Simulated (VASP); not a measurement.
# ZrS (Fm-3m) in VASP: further runs

The runs below take ZrS through single point, relaxation of volume and atoms at fixed shape, with r2SCAN.

Everything below comes from runs of VASP 6.6.1. Logs are shortened: lines on timing, memory, paths and dates and some standing lists are left out, and cuts for length are marked.

**1. The cell of the first run**

The structure is cubic, space group Fm-3m (No. 225). Conventional cell: a = 5.223 Å, b = 5.223 Å, c = 5.223 Å, α = 90.00°, β = 90.00°, γ = 90.00°. Zr (site symmetry m-3m) has 6 S at 2.61 Å within 3.4 Å. S (site symmetry m-3m) has 6 Zr at 2.61 Å within 3.4 Å.

**2. Single point, r2SCAN**

The input, POSCAR:

```
ZrS
1.0
    0.0000000000      2.6116387364      2.6116387364
    2.6116387364      0.0000000000      2.6116387364
    2.6116387364      2.6116387364      0.0000000000
Zr S
1 1
Direct
    0.0000000000      0.0000000000      0.0000000000
    0.5000000000      0.5000000000      0.5000000000
```

The input, INCAR.step1:

```
SYSTEM = ZrS
PREC = Accurate
ENCUT = 550
ISMEAR = 0
SIGMA = 0.3
LREAL = .False.
LASPH = .True.
NELM = 120
NBANDS = 16
GGA = PE
ALGO = Normal
EDIFF = 1E-5
LWAVE = .True.
LCHARG = .False.
GGA_COMPAT = .False.
```

The input, INCAR.step2:

```
SYSTEM = ZrS
PREC = Accurate
ENCUT = 550
EDIFF = 1E-6
ISMEAR = 0
SIGMA = 0.3
LREAL = .False.
LASPH = .True.
NELM = 120
ALGO = Normal
ISIF = 2
LWAVE = .False.
LCHARG = .True.
METAGGA = R2SCAN
LMIXTAU = .True.
LELF = .True.
LVHAR = .True.
NBANDS = 16
ISTART = 1
GGA_COMPAT = .False.
```

The input, KPOINTS:

```
regular mesh
0
Gamma
  4 4 4
  0 0 0
```

Potentials or basis: VASP PAW PBE potentials, release 64 (Zr_sv, S).

On the command line:

```sh
$ cat potpaw_PBE.64/Zr_sv/POTCAR potpaw_PBE.64/S/POTCAR > POTCAR
$ cp INCAR.step1 INCAR
$ mpirun -np 1 vasp_std > vasp.out
$ cp INCAR.step2 INCAR
$ mpirun -np 1 vasp_std > vasp.out
```

OUTCAR:

```text
SYSTEM = ZrS
   PREC = Accurate
   ENCUT = 550
   EDIFF = 1E-6
   ISMEAR = 0
   LREAL = .False.
   LASPH = .True.
   NELM = 120
   ISIF = 2
   METAGGA = R2SCAN
   ISTART = 1

 ion  position               nearest neighbor table
   1  0.000  0.000  0.000-   2 2.61   2 2.61   2 2.61   2 2.61   2 2.61   2 2.61
   2  0.500  0.500  0.500-   1 2.61   1 2.61   1 2.61   1 2.61   1 2.61   1 2.61

  LATTYP: Found a face centered cubic cell.
 ALAT       =     5.2232774728

  Lattice vectors:

 A1 = (   0.0000000000,   2.6116387364,   2.6116387364)
 A2 = (   2.6116387364,   0.0000000000,   2.6116387364)
 A3 = (   2.6116387364,   2.6116387364,   0.0000000000)

Analysis of symmetry for initial positions (statically):
=====================================================================
 Subroutine PRICEL returns:
 Original cell was already a primitive cell.

 Routine SETGRP: Setting up the symmetry group for a
 face centered cubic supercell.

 Subroutine GETGRP returns: Found 48 space group operations
 (whereof 48 operations were pure point group operations)
 out of a pool of 48 trial point group operations.

The static configuration has the point symmetry O_h .

Analysis of symmetry for dynamics (positions and initial velocities):
=====================================================================
 Subroutine PRICEL returns:
 Original cell was already a primitive cell.

 Routine SETGRP: Setting up the symmetry group for a
 face centered cubic supercell.

 Subroutine GETGRP returns: Found 48 space group operations
 (whereof 48 operations were pure point group operations)
 out of a pool of 48 trial point group operations.

The dynamic configuration has the point symmetry O_h .

 Subroutine INISYM returns: Found 48 space group operations
 (whereof 48 operations are pure point group operations),
 and found     1 'primitive' translations

----------------------------------------------------------------------------------------

                                     Primitive cell

  volume of cell :      35.6262

  direct lattice vectors                    reciprocal lattice vectors
     0.000000000  2.611638736  2.611638736    -0.191450675  0.191450675  0.191450675
     2.611638736  0.000000000  2.611638736     0.191450675 -0.191450675  0.191450675
     2.611638736  2.611638736  0.000000000     0.191450675  0.191450675 -0.191450675

  length of vectors
     3.693414921  3.693414921  3.693414921     0.331602297  0.331602297  0.331602297

  position of ions in fractional coordinates (direct lattice)
     0.000000000  0.000000000  0.000000000
     0.500000000  0.500000000  0.500000000

  ion indices of the primitive-cell ions
   primitive index   ion index
                 1           1
                 2           2

----------------------------------------------------------------------------------------

 KPOINTS: regular mesh

Automatic generation of k-mesh.
 Grid dimensions read from file:
 generate k-points for:    4    4    4

 Generating k-lattice:

  Cartesian coordinates                     Fractional coordinates (reciprocal lattice)
    -0.047862669  0.047862669  0.047862669     0.250000000  0.000000000  0.000000000
     0.047862669 -0.047862669  0.047862669     0.000000000  0.250000000  0.000000000
     0.047862669  0.047862669 -0.047862669     0.000000000  0.000000000  0.250000000

  Length of vectors
     0.082900574  0.082900574  0.082900574

  Shift w.r.t. Gamma in fractional coordinates (k-lattice)
     0.000000000  0.000000000  0.000000000

 Subroutine IBZKPT returns following result:
 ===========================================

 Found      8 irreducible k-points:

 Following reciprocal coordinates:
            Coordinates               Weight
  0.000000  0.000000  0.000000      1.000000
  0.250000  0.000000  0.000000      8.000000
  0.500000  0.000000  0.000000      4.000000
  0.250000  0.250000  0.000000      6.000000
  0.500000  0.250000  0.000000     24.000000
 -0.250000  0.250000  0.000000     12.000000
  0.500000  0.500000  0.000000      3.000000
 -0.250000  0.500000  0.250000      6.000000
   k-points           NKPTS =      8   k-points in BZ     NKDIM =      8   number of bands    NBANDS=     16
   number of dos      NEDOS =    301   number of ions     NIONS =      2
   total plane-waves  NPLWV =  21952
   dimension x,y,z NGX =    28 NGY =   28 NGZ =   28
   dimension x,y,z NGXF=    56 NGYF=   56 NGZF=   56
   ions per type =               1   1
   NGX,Y,Z   is equivalent  to a cutoff of  12.60, 12.60, 12.60 a.u.
   NGXF,Y,Z  is equivalent  to a cutoff of  25.21, 25.21, 25.21 a.u.
 SYSTEM =  ZrS
   PREC   = accura    normal or accurate (medium, high low for compatibility)
   ISTART =      1    job   : 0-new  1-cont  2-samecut
   ICHARG =      0    charge: 1-file 2-atom 10-const
   ISPIN  =      1    spin polarized calculation?
   LNONCOLLINEAR =      F non collinear calculations
   LSORBIT =      F    spin-orbit coupling
   LASPH  =      T    aspherical Exc in radial PAW
   ENCUT  =  550.0 eV  40.42 Ry    6.36 a.u.   7.06  7.06  7.06*2*pi/ulx,y,z
   NELM   =    120;   NELMIN=  2; NELMDL=  0     # of ELM steps
   EDIFF  = 0.1E-05   stopping-criterion for ELM
   LREAL  =      F    real-space projection
   EDIFFG = 0.1E-04   stopping-criterion for IOM
   NSW    =      0    number of steps for IOM
   IBRION =     -1    ionic relax: 0-MD 1-quasi-New 2-CG
   NFREE  =      0    steps in history (QN), initial steepest desc. (CG)
   ISIF   =      2    stress and relaxation
   ISYM   =      2    0-nonsym 1-usesym 2-fastsym
   POTIM  = 0.5000    time-step for ionic-motion
   TEBEG  =    0.0;   TEEND  =   0.0 temperature during run
   PSTRESS=    0.0 pullay stress
   NELECT =      18.0000    total number of electrons
   NUPDOWN=      -1.0000    fix difference up-down
   EMIN   =  10.00;   EMAX   =-10.00  energy-range for DOS
   EFERMI =   0.00;   METHOD = LEGACY
   ISMEAR =     0;   SIGMA  =   0.30  broadening in eV -4-tet -1-fermi 0-gaus
   EFERMI_NEDOS =   21; number of points for ismear=-14 and -15
   IALGO  =     38    algorithm
   IMIX   =      4    mixing-type and parameters
     AMIX     =   0.40;   BMIX     =  1.00
     AMIX_MAG =   1.60;   BMIX_MAG =  1.00
  volume/ion in A,a.u.               =      17.81       120.21
  Fermi-wavevector in a.u.,A,eV,Ry     =   1.303895  2.464004 23.131833  1.700142
  Thomas-Fermi vector in A             =   2.434867
   LORBIT       =      0    0 simple, 1 ext, 2 COOP (PROOUT), +10 PAW based schemes
   METAGGA = R2SCAN    functional components
   LHFCALC =     F    Hartree Fock is set to
   AEXX    =    0.0000 exact exchange contribution
   IVDW    =     0    specifies the selected vdW correction
   LEPSILON=     F    determine dielectric tensor
   LRPA    =     F    only Hartree local field effects (RPA)
 non-spin polarized calculation
 Gauss-broadening in eV      SIGMA  =   0.30
  energy-cutoff  :      550.00
  volume of cell :       35.63
 maximum number of plane-waves:      1056
   NGX = 15   NGY = 15   NGZ = 15

 number of electron      17.9999999 magnetization

 Free energy of the ion-electron system (eV)
  ---------------------------------------------------
  ext. energy  EPLUGINS =         0.00000000
  ---------------------------------------------------
  free energy    TOTEN  =       -33.94027866 eV

  energy without entropy =      -33.85797242  energy(sigma->0) =      -33.89912554

 E-fermi :  11.0095     XC(G=0): -12.0492

 val. band max:       10.9994072894   @ k =   0.2500   0.2500   0.0000
 cond. band min:      11.1475590917   @ k =  -0.2500   0.5000   0.2500
 fundamental gap:      0.1481518024
 Fermi energy:        11.0094880642

 k-point     1 :       0.0000    0.0000    0.0000
  band No.  band energies     occupation
      1     -40.6612      2.00000
      2     -17.9478      2.00000
      3     -17.9478      2.00000
      4     -17.9478      2.00000
      5      -5.7706      2.00000
      6       7.1098      2.00000
[... 8 lines left out ...]
     15      18.8405      0.00000
     16      23.7709      0.00000

 k-point     2 :       0.2500    0.0000    0.0000
  band No.  band energies     occupation
      1     -40.6463      2.00000
      2     -18.1456      2.00000
      3     -17.9639      2.00000
      4     -17.9639      2.00000
      5      -5.0316      2.00000
      6       4.4266      2.00000
[... 8 lines left out ...]
     15      19.6329      0.00000
     16      20.9620      0.00000

 k-point     3 :       0.5000    0.0000    0.0000
  band No.  band energies     occupation
      1     -40.6314      2.00000
      2     -18.3334      2.00000
      3     -17.9798      2.00000
      4     -17.9798      2.00000
      5      -4.1348      2.00000
      6       2.5334      2.00000
[... 8 lines left out ...]
     15      17.1692      0.00000
     16      17.1692      0.00000

 k-point     4 :       0.2500    0.2500    0.0000
  band No.  band energies     occupation
      1     -40.6415      2.00000
      2     -18.1183      2.00000
      3     -18.0067      2.00000
      4     -18.0067      2.00000
      5      -5.0435      2.00000
      6       3.9889      2.00000
[... 8 lines left out ...]
     15      19.6165      0.00000
     16      20.5628      0.00000

 k-point     5 :       0.5000    0.2500    0.0000
  band No.  band energies     occupation
      1     -40.6268      2.00000
      2     -18.2416      2.00000
      3     -18.0720      2.00000
      4     -18.0229      2.00000
      5      -4.5337      2.00000
      6       3.6333      2.00000
[... 8 lines left out ...]
     15      17.8636      0.00000
     16      19.8912      0.00000

 k-point     6 :      -0.2500    0.2500    0.0000
  band No.  band energies     occupation
      1     -40.6316      2.00000
      2     -18.2194      2.00000
      3     -18.0809      2.00000
      4     -17.9802      2.00000
      5      -4.4849      2.00000
      6       3.3495      2.00000
[... 8 lines left out ...]
     15      18.8993      0.00000
     16      19.7042      0.00000

 k-point     7 :       0.5000    0.5000    0.0000
  band No.  band energies     occupation
      1     -40.6221      2.00000
      2     -18.2425      2.00000
      3     -18.0655      2.00000
      4     -18.0655      2.00000
      5      -4.9004      2.00000
      6       4.3186      2.00000
[... 8 lines left out ...]
     15      20.2727      0.00000
     16      22.5938      0.00000

 k-point     8 :      -0.2500    0.5000    0.2500
  band No.  band energies     occupation
      1     -40.6219      2.00000
      2     -18.1545      2.00000
      3     -18.1545      2.00000
      4     -18.0857      2.00000
      5      -4.5752      2.00000
      6       4.4600      2.00000
[... 8 lines left out ...]
     15      19.6786      0.00000
     16      19.6786      0.00000

------------------------ aborting loop because EDIFF is reached ----------------------------------------

  FORCE on cell =-STRESS in cart. coord.  units (eV):
  Direction    XX          YY          ZZ          XY          YZ          ZX
  --------------------------------------------------------------------------------------
  -------------------------------------------------------------------------------------
  Total       -0.0044951     -0.0044951     -0.0044951     -0.0000000      0.0000000      0.0000000
  in kB       -0.2021537     -0.2021537     -0.2021537     -0.0000000      0.0000000      0.0000000
  external PRESSURE =      -0.2021537 kB  Pullay stress =       0.0000000 kB

 VOLUME and BASIS-vectors are now :
 -----------------------------------------------------------------------------
  energy-cutoff  :      550.00
  volume of cell :       35.63
      direct lattice vectors                 reciprocal lattice vectors
     0.000000000  2.611638736  2.611638736    -0.191450675  0.191450675  0.191450675
     2.611638736  0.000000000  2.611638736     0.191450675 -0.191450675  0.191450675
     2.611638736  2.611638736  0.000000000     0.191450675  0.191450675 -0.191450675

 POSITION                                       TOTAL-FORCE (eV/Angst)
 -----------------------------------------------------------------------------------
      0.00000      0.00000      0.00000         0.000000      0.000000     -0.000000
      2.61164      2.61164      2.61164        -0.000000     -0.000000      0.000000
 -----------------------------------------------------------------------------------
    total drift:                                0.000000      0.000000      0.000000

  FREE ENERGIE OF THE ION-ELECTRON SYSTEM (eV)
  ---------------------------------------------------
  free  energy   TOTEN  =       -33.9402786554 eV

  energy  without entropy=      -33.8579724227  energy(sigma->0) =      -33.89912554
```

Run time: 23 s. Hardware: 1 thread of Intel Xeon Platinum 8488C (Sapphire Rapids), shared host; peak memory 0.16 GiB.

What came out:

* Free energy: -33.9403 eV
* Pressure: 0.0 GPa
* Band gap on the k mesh: zero (bands 9 and 10 overlap by 3.00 eV)

Caveat: the k points lie up to 0.52 Å⁻¹ apart, too coarse for converged energies and pressures of a metal; so wide a smearing shifts energies and pressures; the PAW data sets were made with another functional, which shifts forces and pressure a little.

**3. Relaxation of volume and atoms at fixed shape, r2SCAN**

This run uses another cell than the first one, of 18.09 Å³/atom.

The input, POSCAR:

```
ZrS
1.0
    0.0000000000      2.6250000000      2.6250000000
    2.6250000000      0.0000000000      2.6250000000
    2.6250000000      2.6250000000      0.0000000000
Zr S
1 1
Direct
    0.0000000000      0.0000000000      0.0000000000
    0.5000000000      0.5000000000      0.5000000000
```

The input, INCAR.step1:

```
SYSTEM = ZrS
ALGO = Normal
EDIFF = 1E-5
EDIFFG = -0.005
ENCUT = 550
GGA = PE
GGA_COMPAT = .FALSE.
IBRION = 2
ISIF = 3
ISMEAR = 0
LASPH = .TRUE.
LCHARG = .FALSE.
LREAL = .FALSE.
LWAVE = .TRUE.
NELM = 120
NELMIN = 4
NSW = 100
PREC = Accurate
SIGMA = 0.3
```

The input, INCAR.step2:

```
SYSTEM = ZrS
ALGO = Normal
EDIFF = 1E-7
EDIFFG = -0.01
ENCUT = 550
GGA_COMPAT = .FALSE.
IBRION = 2
ISIF = 8
ISMEAR = 0
ISTART = 1
LASPH = .TRUE.
LCHARG = .FALSE.
LMIXTAU = .TRUE.
LREAL = .FALSE.
LWAVE = .FALSE.
METAGGA = R2SCAN
NELM = 120
NELMIN = 4
NSW = 80
PREC = Accurate
SIGMA = 0.3
```

The input, KPOINTS:

```
k-points
0
G
  4 4 4
  0 0 0
```

Potentials or basis: VASP PAW PBE potentials, release 64 (Zr_sv, S).

On the command line:

```sh
$ cat potpaw_PBE.64/Zr_sv/POTCAR potpaw_PBE.64/S/POTCAR > POTCAR
$ cp INCAR.step1 INCAR
$ mpirun -np 1 vasp_std > vasp.out
$ cp INCAR.step2 INCAR
$ mpirun -np 1 vasp_std > vasp.out
```

Run time: 62 s. Hardware: 1 thread of Intel Xeon Platinum 8488C (Sapphire Rapids), shared host; peak memory 0.16 GiB.

The run converged. Its results:

| Item | Value |
| --- | --- |
| Free energy | -33.9405 eV |
| Relaxed volume | 17.81 Å³/atom |
| Relaxed cell | a = 3.693 Å, b = 3.693 Å, c = 3.693 Å, α = 60.00°, β = 60.00°, γ = 60.00° |
| Space group after relaxing (to 0.1 Å) | Fm-3m (No. 225) |
| Energy gained by relaxing | 1.8 meV/atom |
| Ionic steps | 3 |
| Pressure after relaxing | -0.1 GPa |

The path:
```
step  energy change (eV)  largest force (eV/Å)  pressure (GPa)  volume (Å³)
   1              0.0000                0.0000           -2.08        36.18
   2              0.0018                0.0000            2.71        34.96
   3             -0.0037                0.0000           -0.06        35.62
```

Final structure:
```yaml
crystal:
  lattice:
    - [0.00000, 2.61154, 2.61154]
    - [2.61154, 0.00000, 2.61154]
    - [2.61154, 2.61154, 0.00000]
  atoms:
    - { symbol: Zr, position: [0.00000, 0.00000, 0.00000] }
    - { symbol: S, position: [0.50000, 0.50000, 0.50000] }
```

Levels at points of the mesh, in eV from the Fermi level:
| k point | band 7 | band 8 | band 9 | band 10 | band 11 | band 12 |
| --- | --- | --- | --- | --- | --- | --- |
| (0.00, 0.00, 0.00) | -3.90 | -3.90 | -1.32 | -1.32 | -1.32 | -0.58 |
| (0.50, 0.00, 0.00) | -6.40 | -6.40 | 1.69 | 1.69 | 2.04 | 2.22 |
| (0.50, 0.50, 0.00) | -4.87 | -4.87 | -3.47 | 0.67 | 2.61 | 2.61 |

Caveat: the k points lie up to 0.52 Å⁻¹ apart in the final cell; the highest band isn't always empty, so the run may have too few bands; the PAW data sets were made with another functional, which shifts forces and pressure a little.

(Continued in part 2 of 2.)

The «fundamental gap» in VASP's log is the distance between the sampled levels on either side of the Fermi energy, which even a metal has on a finite mesh.

Refining the calculation:

The output of one of the VASP runs behind these results (ZrS, r2SCAN, 4×4×4 mesh) holds a warning:

```
Your highest band is occupied at some k-points! Unless you are
performing a calculation for an insulator or semiconductor, without
unoccupied bands, you have included TOO FEW BANDS!! Please increase
the parameter NBANDS in file INCAR to ensure that the highest band
is unoccupied at all k-points. It is always recommended to include
a few unoccupied bands to accelerate the convergence of
molecular-dynamics runs (even for insulators or semiconductors),
since the presence of unoccupied bands improves wavefunction
prediction and helps to suppress 'band-crossings'.
```

With 13 bands the highest one wasn't always empty. A run without an empty band can't tell whether further states should be occupied, and if they should, its results are off.

The run was repeated with this line in the INCAR, and nothing else changed:

```
NBANDS = 19
```

The warning no longer appears.

|  | first run | second run |
| --- | --- | --- |
| energy per atom, σ → 0 (eV) | -16.9497 | -16.9497 |
| relaxed volume per atom (Å³) | 17.81 | 17.81 |
| relaxed length of the first cell vector (Å) | 3.693 | 3.693 |

Here the values hardly move, which could only be known by checking.

Both runs used VASP 6.6.1, the later one in a build with local bug fixes. The second took 86 s on one core of an Intel Xeon 6975P-C, on a shared host.
